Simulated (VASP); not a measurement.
# Si: G0W0 on PBE, by k mesh and long-wave term of the screening

Si, Fd-3m (no. 227), 2 atoms in the cell. PBE, GW; PAW potentials Si_GW (PBE set).

| k mesh | Long-wave term of the screening | Quasiparticle gap on the mesh (eV) | Gap of the starting point on the mesh (eV) | Quasiparticle gap at the zone centre (eV) | Starting gap at the zone centre (eV) | Correction of the gap between the band edges on the mesh (eV) | Time (s) |
|---|---|---|---|---|---|---|---|
| 3 × 3 × 3 | perturbation theory (k.p) | 1.20 | 0.70 | 3.16 | 2.52 | 0.50 | 14 |
| 3 × 3 × 3 | finite differences along k (LPEAD) | 1.41 | 0.70 | 3.36 | 2.52 | 0.71 | 15 |
| 4 × 4 × 4 | perturbation theory (k.p) | 1.19 | 0.71 | 3.18 | 2.54 | 0.48 | 27 |
| 4 × 4 × 4 | finite differences along k (LPEAD) | 1.30 | 0.71 | 3.29 | 2.54 | 0.59 | 28 |
| 6 × 6 × 6 | perturbation theory (k.p) | 1.21 | 0.72 | 3.19 | 2.56 | 0.49 | 101 |
| 6 × 6 × 6 | finite differences along k (LPEAD) | 1.25 | 0.72 | 3.23 | 2.56 | 0.52 | 109 |

Limits: rows 1, 2: the gaps are those between levels on the mesh, so a band edge that lies off it isn't seen; an odd mesh misses the points of the zone boundary, where band edges often lie; rows 3, 4, 5, 6: the gaps are those between levels on the mesh, so a band edge that lies off it isn't seen.

## Input of the first row

INCAR.step1:
```
SYSTEM = Si
PREC = Accurate ; ENCUT = 300
ISMEAR = 0 ; SIGMA = 0.05
LASPH = .TRUE. ; LREAL = .FALSE.
GGA = PE ; ALGO = Normal
EDIFF = 1E-8 ; NELM = 150
LWAVE = .TRUE. ; LCHARG = .FALSE.
KPAR = 4
```

INCAR.step2, as INCAR.step1 but for:
```
- ALGO = Normal
- NELM = 150
+ ALGO = Exact
+ NELM = 1
+ ISTART = 1
+ NBANDS = 112
+ LOPTICS = .TRUE.
```

INCAR.step3:
```
SYSTEM = Si
PREC = Accurate ; ENCUT = 300
ISMEAR = 0 ; SIGMA = 0.05
LASPH = .TRUE. ; LREAL = .FALSE.
GGA = PE ; ALGO = EVGW0
NBANDS = 112 ; NBANDSGW = 8
ENCUTGW = 130 ; NOMEGA = 50
PRECFOCK = Fast ; ISTART = 1
LWAVE = .FALSE. ; LCHARG = .FALSE.
NELMGW = 1 ; OMEGAMAX = 20
KPAR = 4
```

KPOINTS:
```
k-points
0
Gamma
  3 3 3
```

POSCAR:
```
Si
1.0
    0.0000000000      2.7218511865      2.7218511865
    2.7218511865      0.0000000000      2.7218511865
    2.7218511865      2.7218511865      0.0000000000
Si
2
Direct
    0.5000000000      0.5000000000      0.5000000000
    0.7500000000      0.7500000000      0.7500000000
```

Commands (each step's output is kept before the next begins):
```
cat potpaw_PBE.64/Si_GW/POTCAR > POTCAR
cp INCAR.step1 INCAR
mpirun -np 4 vasp_std > vasp.out
cp INCAR.step2 INCAR
mpirun -np 4 vasp_std > vasp.out
cp INCAR.step3 INCAR
mpirun -np 4 vasp_std > vasp.out
```

Changes of the last row against the first:
```
(step 2)
+ LPEAD = True
(KPOINTS)
-  3 3 3
+  6 6 6
```

VASP 6.6.1 took 14 s on 4 cores (Intel Xeon Platinum 8375C @ 2.90GHz (Ice Lake)), a shared host.

Refining the calculation:

There is a warning in the output of the VASP runs behind these results:

```
Automatic setting of frequency mesh for GW failed. Frequency mesh
properly not suitable for determining QP energies. Consider
increasing number of kpoints.
```

The frequency grid is too coarse. The warning speaks of k-points, but it appears when OMEGAMAX/NOMEGA is more than about half the Kohn–Sham gap, and a denser frequency grid ends it on the same k mesh.

The runs in the next table were repeated with the change shown and all else as before, and then once more to test whether that is enough. The warning no longer appears.

| run | change | quantity | first run | second run | third run |
| --- | --- | --- | --- | --- | --- |
| Si, PBE, 4×4×4 mesh, LPEAD .TRUE. | NOMEGA 50 → 112, then NOMEGA 208 | quasiparticle gap (eV) | 1.30 | 1.28 | 1.28 |
| Si, PBE, 3×3×3 mesh, LPEAD .TRUE. | NOMEGA 50 → 112, then NOMEGA 208 | quasiparticle gap (eV) | 1.41 | 1.38 | 1.39 |
| Si, PBE, 3×3×3 mesh | NOMEGA 50 → 112, then NOMEGA 208 | quasiparticle gap (eV) | 1.20 | 1.18 | 1.19 |
| Si, PBE, 4×4×4 mesh | NOMEGA 50 → 112, then NOMEGA 208 | quasiparticle gap (eV) | 1.19 | 1.17 | 1.17 |
| Si, PBE, 6×6×6 mesh, LPEAD .TRUE. | NOMEGA 50 → 112, then NOMEGA 208 | quasiparticle gap (eV) | 1.25 | 1.23 | 1.22 |
| Si, PBE, 6×6×6 mesh | NOMEGA 50 → 112, then NOMEGA 208 | quasiparticle gap (eV) | 1.21 | 1.19 | 1.19 |

The first change moves the values by up to 0.03 eV, and the next by up to 0.01 eV, which is a guide to the uncertainty that this setting still leaves. The k mesh, the bands and the response cutoff are unchanged, so this says nothing about their convergence.

All runs used VASP 6.6.1, the later ones in a build with local bug fixes that don't change this comparison. The second runs took 19 s to 195 s each on one core of an Intel Xeon, on a shared host.
